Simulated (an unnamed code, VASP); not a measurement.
**CuS: VASP beside the unnamed code**

Aim: how closely do two programs agree when they are given the same cell, functional and k mesh? The cell is taken from a series of runs on this material, whose earlier steps may have relaxed, scaled, displaced or heated it; both programs get it as it stands.

Program: the unnamed code. Level of theory: plane waves, with VASP 6.6.1 beside it; single point at LDA. Results are calculated unless marked as measured.

### Step 1. The starting structure

It takes space group F-43m (No. 216, cubic). The conventional cell has a = 5.160 Å, b = 5.160 Å, c = 5.160 Å, α = 90.00°, β = 90.00°, γ = 90.00°. Cu has 4 S at 2.23 Å nearest. Nearest to S lie 4 Cu at 2.23 Å. Farther neighbours and most contacts between anions are not listed.

Coordinates:

```
Cu S
1.0
     0.00000    2.58003    2.58003
     2.58003    0.00000    2.58003
     2.58003    2.58003    0.00000
Cu S
1 1
Direct
  0.25000 0.25000 0.25000
  0.00000 0.00000 0.00000
```

### Step 2. VASP: single point, LDA, pair 1

With cell and atoms fixed, the geometry can't cause a difference; cores, projectors, grids and the points listed under the comparison can.

Lines of VASP's logs that name or quote its potential files are left out.

File INCAR:

```
SYSTEM = CuS
PREC = Accurate
ENCUT = 600
EDIFF = 1E-06
NELM = 120
ISMEAR = -1
SIGMA = 0.1
LREAL = .FALSE.
ALGO = Normal
GGA = PW92
NBANDS = 14
LASPH = .TRUE.
LORBIT = 11
LWAVE = .FALSE.
LCHARG = .FALSE.
ISIF = 2
GGA_COMPAT = .FALSE.
```

File POSCAR:

```
CuS
1.0
    0.0000000000      2.5800301133      2.5800301133
    2.5800301133      0.0000000000      2.5800301133
    2.5800301133      2.5800301133      0.0000000000
Cu S
1 1
Direct
    0.2500000000      0.2500000000      0.2500000000
    0.0000000000      0.0000000000      0.0000000000
```

File KPOINTS:

```
Automatic mesh
0
Gamma
6 6 6
0 0 0
```

The projector-augmented-wave data sets are Cu and S (LDA family, release 64).

Started as:

```bash
mpirun -np 1 vasp_std
```

Numbers of over 12 decimals in the logs are rounded to 6 here.

Log:

```text
[banner, memory and clock lines left out]
running    1 mpi-ranks, on    1 nodes
 distrk:  each k-point on    1 cores,    1 groups
 distr:  one band on    1 cores,    1 groups

 POSCAR found type information on POSCAR CuS
 POSCAR found :  2 types and       2 ions
|                                                                             |
|               ----> ADVICE to this user running VASP <----                  |
|                                                                             |
|     You enforced a specific xc type in the INCAR file but a different       |
|     [... a line on the potential file left out ...]
|     I HOPE YOU KNOW WHAT YOU ARE DOING!                                     |
|                                                                             |

 LDA part: xc-table for (Slater(with rela. corr.)+PW92), standard interpolation
 POSCAR, INCAR and KPOINTS ok, starting setup
 FFT: planning ... GRIDC
 FFT: planning ... GRID_SOFT
 FFT: planning ... GRID
 WAVECAR not read
 entering main loop
       N       E                     dE             d eps       ncg     rms          rms(c)
DAV:   1     0.938124214145E+02    0.93812E+02   -0.81393E+03   448   0.170E+03
DAV:   2    -0.396863473274E+01   -0.97781E+02   -0.89690E+02   460   0.283E+02
DAV:   3    -0.114569099453E+02   -0.74883E+01   -0.72399E+01   616   0.802E+01
DAV:   4    -0.116699465340E+02   -0.21304E+00   -0.21274E+00   504   0.122E+01
DAV:   5    -0.116777477940E+02   -0.78013E-02   -0.77999E-02   640   0.264E+00    0.118E+01
DAV:   6    -0.117974638973E+02   -0.11972E+00   -0.26193E+01   478   0.163E+02    0.988E+00
DAV:   7    -0.984736466243E+01    0.19501E+01   -0.66943E+00   562   0.944E+01    0.296E+00
DAV:   8    -0.986767323071E+01   -0.20309E-01   -0.50577E-01   682   0.168E+01    0.155E+00
DAV:   9    -0.984371609673E+01    0.23957E-01   -0.10776E-01   670   0.110E+01    0.333E-01
DAV:  10    -0.984414041234E+01   -0.42432E-03   -0.52723E-03   668   0.837E-01    0.253E-01
DAV:  11    -0.984418981436E+01   -0.49402E-04   -0.15276E-04   632   0.336E-01    0.121E-01
DAV:  12    -0.984413995207E+01    0.49862E-04   -0.32148E-04   562   0.638E-01    0.705E-02
DAV:  13    -0.984412313323E+01    0.16819E-04   -0.18548E-05   702   0.132E-01    0.494E-02
DAV:  14    -0.984412370832E+01   -0.57509E-06   -0.18054E-06   408   0.112E-02
   1 F= -.98441237E+01 E0= -.98164599E+01  d E =-.553277E-01
```

Parts of OUTCAR (step 2):

```text
ion  position               nearest neighbor table
   1  0.250  0.250  0.250-   2 2.23   2 2.23   2 2.23   2 2.23
   2  0.000  0.000  0.000-   1 2.23   1 2.23   1 2.23   1 2.23

  LATTYP: Found a face centered cubic cell.
 ALAT       =     5.1600602266

 Subroutine GETGRP returns: Found 24 space group operations
 (whereof 24 operations were pure point group operations)

The static configuration has the point symmetry T_d .

 Found     16 irreducible k-points:

   k-points           NKPTS =     16   k-points in BZ     NKDIM =     16   number of bands    NBANDS=     14

   dimension x,y,z NGX =    30 NGY =   30 NGZ =   30
   dimension x,y,z NGXF=    60 NGYF=   60 NGZF=   60

   ENCUT  =  600.0 eV  44.10 Ry    6.64 a.u.   7.29  7.29  7.29*2*pi/ulx,y,z

   NELECT =      17.0000    total number of electrons

 k-points in reciprocal lattice and weights: Automatic mesh
   0.00000000  0.00000000  0.00000000       0.005
   0.16666667  0.00000000  0.00000000       0.037
   0.33333333  0.00000000  0.00000000       0.037
   0.50000000  0.00000000  0.00000000       0.019
   0.16666667  0.16666667  0.00000000       0.028
   0.33333333  0.16666667  0.00000000       0.111
   0.50000000  0.16666667  0.00000000       0.111
  -0.33333333  0.16666667  0.00000000       0.111
  -0.16666667  0.16666667  0.00000000       0.056
[...]
-0.33333333  0.33333333  0.16666667       0.111
  -0.33333333  0.50000000  0.16666667       0.056

 average (electrostatic) potential at core
       1 -67.5357       2 -87.5178

 E-fermi :   4.3847

 k-point     1 :       0.0000    0.0000    0.0000
  band No.  band energies     occupation
    ...
      2       0.0959      2.00000
      3       0.0959      2.00000
      4       0.0959      2.00000
      5       1.6875      2.00000
      6       1.6875      2.00000
      7       5.6865      0.00000
      8       5.6865      0.00000
      9       5.6865      0.00000
     10       7.8099      0.00000
     11      11.6294      0.00000
    ...

 k-point     2 :       0.1667    0.0000    0.0000
  band No.  band energies     occupation
    ...
      3       0.1570      2.00000
      4       0.1570      2.00000
      5       1.6758      2.00000
      6       1.6758      2.00000
      7       4.2154      1.68926
      8       5.3735      0.00010
      9       5.3735      0.00010
     10       8.8560      0.00000
     11      11.6648      0.00000
     12      12.0976      0.00000
    ...

 k-point     3 :       0.3333    0.0000    0.0000
  band No.  band energies     occupation
    ...
      3       0.2629      2.00000
      4       0.2629      2.00000
      5       1.7048      2.00000
      6       1.7048      2.00000
      7       2.5149      2.00000
      8       4.8075      0.02873
      9       4.8075      0.02873
     10       9.0823      0.00000
     11      12.3295      0.00000
     12      12.3295      0.00000
    ...

  Total       -1.1437493     -1.1437493     -1.1437493     -0.0000000      0.0000000      0.0000000
  in kB      -53.3503277    -53.3503277    -53.3503277     -0.0000000      0.0000000      0.0000000
  external PRESSURE =     -53.3503277 kB  Pullay stress =       0.0000000 kB

  energy-cutoff  :      600.00
  volume of cell :       34.35
      direct lattice vectors                 reciprocal lattice vectors
     0.000000000  2.580030113  2.580030113    -0.193796188  0.193796188  0.193796188
     2.580030113  0.000000000  2.580030113     0.193796188 -0.193796188  0.193796188
     2.580030113  2.580030113  0.000000000     0.193796188  0.193796188 -0.193796188

 POSITION                                       TOTAL-FORCE (eV/Angst)
 -----------------------------------------------------------------------------------
      1.29002      1.29002      1.29002         0.000000      0.000000      0.000000
      0.00000      0.00000      0.00000        -0.000000     -0.000000     -0.000000
 -----------------------------------------------------------------------------------
    total drift:                                0.000000      0.000000      0.000001

  FREE ENERGIE OF THE ION-ELECTRON SYSTEM (eV)
  ---------------------------------------------------
  free  energy   TOTEN  =        -9.8441237083 eV

  energy  without entropy=       -9.7887960508  energy(sigma->0) =       -9.81645988

 total charge
# of ion       s       p       d       tot
------------------------------------------
    1        0.447   0.457   9.141  10.045
    2        1.331   2.338   0.000   3.670
--------------------------------------------------
tot          1.778   2.795   9.141  13.714

[... 3 further parts left out ...]
```

This run has no spin polarisation, so a moment on Cu, if there is one, isn't seen. Its electron count is odd, so without a moment it is a metal by construction.

### Step 3. The unnamed code: single point, LDA, pair 1

The unnamed code runs on its default PAW (the set named soft_2) files.

The same cell, functional (in two slightly different forms), mesh and smearing now go to the unnamed code, which takes its cutoff from its data sets.

File input.yaml:

```yaml
crystal:
  lattice:
    - [0.0, 2.5800301133, 2.5800301133]
    - [2.5800301133, 0.0, 2.5800301133]
    - [2.5800301133, 2.5800301133, 0.0]
  atoms:
    - { symbol: Cu, position: [0.25, 0.25, 0.25] }
    - { symbol: S, position: [0.0, 0.0, 0.0] }
kpoints:
  mp_grid: { grid: [6, 6, 6] }
hamiltonian:
  xc: lda
scf:
  occupations: { method: fermi_dirac, width: 0.1 }
  n_extra_bands: 4
  max_iter: 120
output:
  eigenvalues: true
  forces: true
  stress: true
```

Started as:

```bash
dft run input.yaml --threads 4 --pin off --max-ram 9216MiB --backend cpu --events-out ev --progress --plain --runs-dir out
```

Log:

```text
scf.n_extra_bands = 4 over 13 filled bands (N_el = 25.0): the run solves 17 bands
Engine: dft, aarch64-unknown-linux-gnu
Pseudopotentials: kind: paw
Pseudopotential: Cu, paw, valence charge 19, recommended cutoff 420 eV (normal), Cu.paw
Pseudopotential: S, paw, valence charge 6, recommended cutoff 420 eV (normal), S.paw
Functional definition: SPW92
  exchange = slater_x
  correlation = pw_c
Crystal: 2 atoms, lattice volume = 34.348 Å³
Basis set: ecut = 420 eV, 645 PW (Γ)
Bands: 17, of which v1, the nominal top of the filled ones, is band 13 counted from 1 (12 counted from 0)
Symmetry: 24 space group operations
Space group: F-43m (ITA 216), of the structure as read, at distance tolerance 3.3e-5 Å
k-points: 16 of 216 (time reversal used)
Non-local potential: Cu, projectors of the file, l = 0: 3, l = 1: 2, l = 2: 3, l = 3: 1
Non-local potential: S, projectors of the file, l = 0: 2, l = 1: 2, l = 2: 2
PAW form: soft (Blöchl's): semilocal exchange-correlation on the pseudo side does not see the compensation charge
PAW frozen core: Cu, regenerated for the run's functional, and the local potential with it (the file was generated under x = pbe(κ = 0.804, μ = 0.219515), c = pbe(β = 0.066725))
PAW frozen core: S, regenerated for the run's functional, and the local potential with it (the file was generated under x = pbe(κ = 0.804, μ = 0.219515), c = pbe(β = 0.066725))
PAW one-centre angular grid: Cu, 590 points (default); XC on 64 Gauss nodes
PAW one-centre angular grid: S, 110 points (default); XC on 64 Gauss nodes
Initial density: superposition of atomic densities (neutral atoms: chi_scale 0, normalization atom), corrected by the library's trained network
Initial wavefunctions: pseudopotential atomic-orbital guess
Functional: x = slater, c = lda
SCF iter   1: F=—  HF=-7425.714602 eV  |F-HF|=—  |Δ(HF+E_count)|=         —  Δρ=1.18e-2  dr2=2.33e-2  ethr=1.77e-3  ⟨swp⟩=5.2  Hψ=1368  notcnv=0
preconditioner: auto → LDOS  [metal: Δε(μ)=0.161 eV  Ē_g=10.949 eV  σ=0.100 eV  W_gap=0.36  n_scr=14 (ndim 8)  ℏωp=26.1 eV  f_vac=0.049  D(μ)=1.70/eV (n_scr^D=14)  β→1.0]
SCF iter   2: F=—  HF=-7425.719918 eV  |F-HF|=—  |Δ(HF+E_count)|=   5.32e-3  Δρ=1.55e-2  dr2=4.15e-2  ethr=9.31e-5  ⟨swp⟩=2.0  Hψ=671  notcnv=0
SCF iter   3: F=—  HF=-7425.706986 eV  |F-HF|=—  |Δ(HF+E_count)|=   1.29e-2  Δρ=1.41e-3  dr2=4.02e-4  ethr=9.31e-5  ⟨swp⟩=2.0  Hψ=512  notcnv=0
SCF iter   4: F=—  HF=-7425.706856 eV  |F-HF|=—  |Δ(HF+E_count)|=   1.30e-4  Δρ=6.28e-5  dr2=7.26e-7  ethr=1.61e-6  ⟨swp⟩=2.1  Hψ=392  notcnv=0
SCF iter   5: F=—  HF=-7425.706857 eV  |F-HF|=—  |Δ(HF+E_count)|=   1.56e-6  Δρ=8.52e-5  dr2=1.88e-6  ethr=2.91e-9  ⟨swp⟩=2.1  Hψ=450  notcnv=0
SCF iter   6: F=—  HF=-7425.706857 eV  |F-HF|=—  |Δ(HF+E_count)|=   1.66e-7  Δρ=6.53e-5  dr2=9.44e-7  ethr=2.91e-9  ⟨swp⟩=1.0  Hψ=272  notcnv=0
SCF iter   7: F=-7425.706857 eV  HF=-7425.706857 eV  |F-HF|=3.89e-9  |Δ(HF+E_count)|=   1.98e-7  Δρ=4.35e-6  dr2=3.73e-9  ethr=4.00e-10  ⟨swp⟩=2.9  Hψ=1016  notcnv=0
SCF 1 converged in 7 iterations: F = -7425.706857 eV  dr2 = 3.73e-9
  greatest PAW one-centre occupation: 1.000 electrons in one spin orbital (limit 2), on the Cu atom at site 0 (counted from 0), in its partial waves of l = 0
SCF converged after 7 iterations
Free energy (F): -7425.706857 eV
Harris-Foulkes:  -7425.706857 eV  (|F-HF|=3.89e-9)
Internal energy: -7425.651658 eV  (E = F + TS)
E sigma→0 (E₀):  -7425.679258 eV
Entropy (-TS):   -0.055199 eV (-27.599 meV/atom)
Fermi energy:    8.177772 eV
--- Per-component energies (eV) ---
  E_band       = -505.970502
  E_kinetic    = 406.096264
  E_local      = -5551.491148  (includes V_loc(G=0)·N_el)
  E_nonlocal   = 421.980789
  E_hartree    = 2436.729311
  E_xc         = -184.942869
  E_vxc        = -202.782164  (∫ρ·V_xc dr)
  E_paw        = -2159.800642  (= ΣΔE_a)
  E_vpaw       = -453.227660  (= ΣTr[D̂ρ^β])
  E_aug_tail   = 0.000225  (compensation charges beyond the density's cutoff)
  E_ewald      = -2794.826446
  E_core_change = 0.602858  (= ΣΔE_core)
  E_smearing   = -0.055199  (= −TS)
  E_closure    = 0.000000  (closes the sum)
  Σ components = -7425.706857   (vs F -7425.706857, Δ=0.00e0)
--- Forces (eV/Å), atoms counted from 1 ---
  atom   1  Cu     0.00000000    -0.00000000     0.00000000
  atom   2  S      0.00000000     0.00000000     0.00000000
  max |Σ_I F_I| component: 1.90e-16 eV/Å
--- Stress (GPa, compression-positive) ---
       -4.990577       0.000000       0.000000
       -0.000000      -4.990577      -0.000000
        0.000000      -0.000000      -4.990577
  P = ⅓ Tr σ = -4.9906 GPa (-49.906 kbar)
--- Band table (eV; the first three rows and the last of 16) ---
  k-point 0: bands = [... 9 lower, 5.4945, 9.4889, 9.4889, 9.4889, 11.5355, 15.3055, 15.3055, 15.3055]
  k-point 1: bands = [... 9 lower, 5.4826, 8.0105, 9.1727, 9.1727, 12.5829, 15.3661, 15.7718, 15.7718]
  k-point 2: bands = [... 9 lower, 5.5123, 6.3181, 8.6016, 8.6016, 12.7992, 16.0137, 16.0137, 16.8907]
  k-point 15: bands = [... 9 lower, 5.5600, 5.7627, 6.2100, 6.9076, 13.6953, 14.7454, 18.0999, 18.2023]
```

Wall time 0.5 s (4 threads of Arm Neoverse V1, shared host); peak memory 0.27 GiB.

The run ends at a pressure of -4.99 GPa.

### Step 4. Comparison

Known differences besides the potentials themselves: the data sets hold 25 valence electrons in the unnamed code (on its default PAW (the set named soft_2) files) and 17 in VASP; the cutoff is 420 eV in the unnamed code and 600 eV in VASP; VASP's log shows a relativistic correction to its local exchange, the unnamed code's none. Total energies have different zeros and are not compared.

The two programs side by side:

```csv
quantity,unnamed code,VASP,difference
pressure (GPa),-4.99,-5.34,+0.34
```

### Step 5. The unnamed code: single point, LDA, pair 2

With cell and atoms fixed, the geometry can't cause a difference; cores, projectors, grids and the points listed under the comparison can. The cell compared in this pair holds 32.29 Å³, against 34.35 Å³ for the pair before.

The cell is taken from a series of runs on this material, whose earlier steps may have relaxed, scaled, displaced or heated it; both programs get it as it stands.

File input.yaml:

```yaml
crystal:
  lattice:
    - [-2.5273616558, -2.5273616558, 0.0]
    - [-2.5273616558, 0.0, -2.5273616558]
    - [0.0, -2.5273616558, -2.5273616558]
  atoms:
    - { symbol: Cu, position: [0.25, 0.25, 0.25] }
    - { symbol: S, position: [0.0, 0.0, 0.0] }
kpoints:
  mp_grid: { grid: [12, 12, 12] }
  band_path:
    path:
      - [[0.0, 0.0, 0.0], [-0.5, -0.5, 0.0], [-0.375, -0.375, 0.25]]
      - [[-0.375, 0.0, 0.375], [0.0, 0.0, 0.0], [0.0, 0.0, 0.5], [-0.5, -0.25, 0.25], [-0.5, -0.5, 0.0]]
    npoints: 10
hamiltonian:
  xc: lda
scf:
  occupations: { method: gaussian, width: 0.08 }
  n_extra_bands: 19
  max_iter: 150
output:
  eigenvalues: true
  forces: true
  stress: true
  fatbands: true
```

Log:

```text
[...]
Crystal: 2 atoms, lattice volume = 32.287 Å³
Basis set: ecut = 420 eV, 609 PW (Γ)
Bands: 32, of which v1, the nominal top of the filled ones, is band 13 counted from 1 (12 counted from 0)
Symmetry: 24 space group operations
[...]
k-points: 72 of 1728 (time reversal used)
[...]
k-point 0: bands = [... 9 lower, 6.2192, 10.5857, 10.5857, 10.5857, 12.8361, 16.2710, 16.2710, 16.2710, ... 15 higher]
  k-point 1: bands = [... 9 lower, 6.2140, 10.0358, 10.4870, 10.4870, 13.2657, 16.2527, 16.4259, 16.4259, ... 15 higher]
  k-point 2: bands = [... 9 lower, 6.2055, 8.9996, 10.2337, 10.2337, 13.8470, 16.4511, 16.7744, 16.7744, ... 15 higher]
  k-point 71: bands = [... 9 lower, 6.3099, 6.5219, 6.8531, 7.8095, 15.5751, 17.0745, 17.9250, 18.2048, ... 15 higher]
[key lines of the parts left out:]
SCF converged after 7 iterations
Free energy (F): -7425.719963 eV
Fermi energy:    9.164521 eV
P = ⅓ Tr σ = 0.8888 GPa (8.888 kbar)
```

Wall time 3.1 s (4 threads of Arm Neoverse V1, shared host); peak memory 0.37 GiB.

### Step 6. VASP: single point, LDA, pair 2

The same cell, functional (in two slightly different forms), mesh and smearing now go to VASP, with its own data sets.

Changes to INCAR since step 2:

```diff
@@ -5,4 +5,4 @@
 NELM = 120
-ISMEAR = -1
-SIGMA = 0.1
+ISMEAR = 0
+SIGMA = 0.08
 LREAL = .FALSE.
```

File POSCAR:

```
CuS
1.0
   -2.5273616558     -2.5273616558      0.0000000000
   -2.5273616558      0.0000000000     -2.5273616558
    0.0000000000     -2.5273616558     -2.5273616558
Cu S
1 1
Direct
    0.2500000000      0.2500000000      0.2500000000
    0.0000000000      0.0000000000      0.0000000000
```

File KPOINTS:

```
Automatic mesh
0
Gamma
12 12 12
0 0 0
```

Started as:

```bash
mpirun -np 1 vasp_std
```

Log:

```text
[banner, memory and clock lines left out]
running    1 mpi-ranks, on    1 nodes
[...]
[... a notice as in an earlier step ...]

 LDA part: xc-table for (Slater(with rela. corr.)+PW92), standard interpolation
 POSCAR, INCAR and KPOINTS ok, starting setup
[...]
entering main loop
       N       E                     dE             d eps       ncg     rms          rms(c)
DAV:   1     0.934291458765E+02    0.93429E+02   -0.80980E+03  2034   0.170E+03
DAV:   2    -0.408222610751E+01   -0.97511E+02   -0.89010E+02  2082   0.291E+02
DAV:   3    -0.115257282915E+02   -0.74435E+01   -0.70929E+01  2636   0.804E+01
DAV:   4    -0.117394866586E+02   -0.21376E+00   -0.21337E+00  2380   0.124E+01
[...]
DAV:  12    -0.985392499581E+01    0.29777E-04   -0.28357E-04  2472   0.616E-01    0.117E-01
DAV:  13    -0.985389677524E+01    0.28221E-04   -0.22314E-05  3204   0.147E-01    0.743E-02
DAV:  14    -0.985389641698E+01    0.35825E-06   -0.25578E-06  2026   0.121E-02
   1 F= -.98538964E+01 E0= -.98517621E+01  d E =-.426855E-02
```

### Going back: the electronic cycle stopped too early

The electronic cycle of VASP's single point in step 6 ended like this:

```text
DAV:  12    -0.985392499581E+01    0.29777E-04   -0.28357E-04  2472   0.616E-01    0.117E-01
DAV:  13    -0.985389677524E+01    0.28221E-04   -0.22314E-05  3204   0.147E-01    0.743E-02
DAV:  14    -0.985389641698E+01    0.35825E-06   -0.25578E-06  2026   0.121E-02
```

It met EDIFF = 1e-06 eV while the density's residual, rms(c) in the last column, was still 0.0074. EDIFF only tests the change in energy from one step to the next, and that can pause while the density is still moving.

The rerun has a tighter EDIFF. Changes to INCAR:

```diff
-EDIFF = 1E-06
+EDIFF = 1E-09
-NELM = 120
+NELM = 300
+KPAR = 2
```

KPAR shares the k points among the ranks. Started by `mpirun -np 2 vasp_std`, it ends with:

```text
DAV:  23    -0.985387880227E+01    0.61903E-07   -0.52113E-08  2954   0.421E-03    0.109E-03
DAV:  24    -0.985387878998E+01    0.12296E-07   -0.35765E-08  3108   0.170E-03    0.602E-04
DAV:  25    -0.985387878936E+01    0.61391E-09   -0.28004E-09  2360   0.763E-04
   1 F= -.98538788E+01 E0= -.98517471E+01  d E =-.426347E-02
```

Before and after:

| run | EDIFF (eV) | last rms(c) | energy (eV) | pressure (GPa) |
| --- | --- | --- | --- | --- |
| first run | 1e-06 | 7.4e-03 | -9.8518 | 0.11 |
| the same again | 1e-06 | 7.4e-03 | -9.8518 | 0.11 |
| test | 1e-08 | 2.8e-04 | -9.8517 | 1.11 |
| rerun | 1e-09 | 6.0e-05 | -9.8517 | 1.12 |

The last two rows agree within 0.0001 eV and 0.02 GPa, so these results are converged in this setting to about that. The first run was on 1 MPI rank of Intel Xeon Platinum 8124M at 3.00GHz (Skylake/Cascade Lake), shared host. The new runs used another build of VASP 6.6.1, on 2 MPI ranks of AMD EPYC (Zen 4) in a virtual machine, shared host.

The pressure goes from 0.11 to 1.12 GPa. These values supersede the first ones. Other numbers and conclusions above still rest on the first settings, and may be off too.

[end of part 1 of 2]

[Lines on the potential files, build, host, timing and source positions are cut from VASP's logs without a mark.]

[Logs are printed without paths, hosts, clocks, repeated set-up lines and the standing remarks that a program may print on its own settings, such as how far it seeks lower states.]

[Hosts, paths, dates, database ids (printed as entryN), source tags and the programs' standing remarks are cut or masked in the printed files.]
